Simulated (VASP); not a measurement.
**SiC: dielectric tensor with r2SCAN**

**What was measured.**

“Insight into the structural, elastic and electronic properties of a new orthorhombic 6O-SiC polytype”, 2020, pmc:7200658 quotes, for a bulk crystal of SiC: band gap 2.4 eV (indirect).

From “Infrared properties of SiC particles”, 1999, arxiv:astro-ph/9903031, for a bulk crystal of SiC: high-frequency dielectric constant 6.49.

SiC:

```
CELL_PARAMETERS angstrom
0.00000 2.17757 2.17757
2.17757 0.00000 2.17757
2.17757 2.17757 0.00000
ATOMIC_POSITIONS crystal
Si 0.00000 0.00000 0.00000
C 0.25000 0.25000 0.25000
```

```
Program                : VASP 6.6.1
Task                   : dielectric tensor
Functional             : r2SCAN
Potentials or basis    : VASP PAW PBE potentials, release 64 (Si, C)
Cutoff                 : 520 eV
k mesh                 : 12 × 12 × 12
Occupations            : gaussian, width 0.02 eV
Spin                   : no spin polarisation
Further INCAR settings : ALGO = Normal; EDIFF = 1e-07
```

```
Band gap on the k mesh                  : 1.72 eV, indirect (least direct gap 5.06 eV)
Electronic dielectric tensor (diagonal) : 6.67
Born charges (mean of the diagonal)     : Si +2.76; C -2.76 e
```

Levels at points of the mesh, in eV from the valence-band top:
```tsv
k point	band 1	band 2	band 3	band 4	band 5	band 6	band 7	band 8
(0.00, 0.00, 0.00)	-16.20	0.00	0.00	0.00	6.86	7.86	7.86	7.86
(0.50, 0.00, 0.00)	-12.56	-8.83	-1.11	-1.11	6.01	7.76	7.76	10.96
(0.50, 0.50, 0.00)	-11.10	-8.06	-3.34	-3.34	1.72	4.83	15.15	15.15
```

Electronic dielectric tensor:
```
6.67 0.00 0.00
0.00 6.67 0.00
0.00 0.00 6.67
```

Born effective charge tensors (e):
atom 1, Si
```
2.76 0.00 0.00
0.00 2.76 0.00
0.00 0.00 2.76
```
atom 2, C
```
-2.76  0.00  0.00
 0.00 -2.76  0.00
 0.00  0.00 -2.76
```

Dipole moments of the cell (e·Å, modulo the quantum; the electronic one includes what the last applied field induces): ionic 4.355, 4.355, 4.355; electronic 0.001, 0.001, 0.008

Run time: 12 min on 1 thread of Intel(R) Xeon(R) 6975P-C (Granite Rapids), on a shared host, peak memory 0.48 GiB.

Measured gap of SiC: 2.4 eV (indirect; quoted in “Insight into the structural, elastic and electronic properties of a new orthorhombic 6O-SiC polytype”, 2020, pmc:7200658). This calculation gives 1.72 eV (-0.68 eV). The value is that of r2SCAN on a finite k mesh, which can miss the band edges, without temperature or zero-point motion. A measured high-frequency dielectric constant of SiC is 6.49 (quoted in “Infrared properties of SiC particles”, 1999, arxiv:astro-ph/9903031); the calculated 6.67 misses it by +2.8 %.

A second look at the settings:

There is a warning in the output of the VASP run above:

```
One or more components of EFIELD_PEAD are too large for comfort. In
all probability, you are too near to the onset of Zener tunneling.
Possible SOLUTIONS:
) Choose a smaller electric field.
) Use a less dense grid of k-points.
```

The finite field is too strong for this gap and k mesh. Near the onset of Zener tunnelling the polarised state is no longer stable, and the response needn't be linear. A weaker field also needs a tight EDIFF, as the signal shrinks with it.

The run was repeated with these lines in the INCAR, all else as before:

```
EDIFF = 1E-08
EFIELD_PEAD = 0.002 0.002 0.002
```

The warning no longer appears.

|  | first run | second run |
| --- | --- | --- |
| electronic dielectric constant, mean of the diagonal | 6.67 | 6.67 |
| largest Born charge in size, mean of the diagonal (e) | 2.76 | 2.76 |

Here the values hardly move, which could only be known by checking.

Both runs used VASP 6.6.1, the later one in a build with local bug fixes. The second took 22 min on one core of an Intel Xeon Platinum 8375C, on a shared host.

The calculation was launched with:

```sh
cat potpaw_PBE.64/Si/POTCAR potpaw_PBE.64/C/POTCAR > POTCAR
mpirun -np 1 vasp_std > vasp.out
```
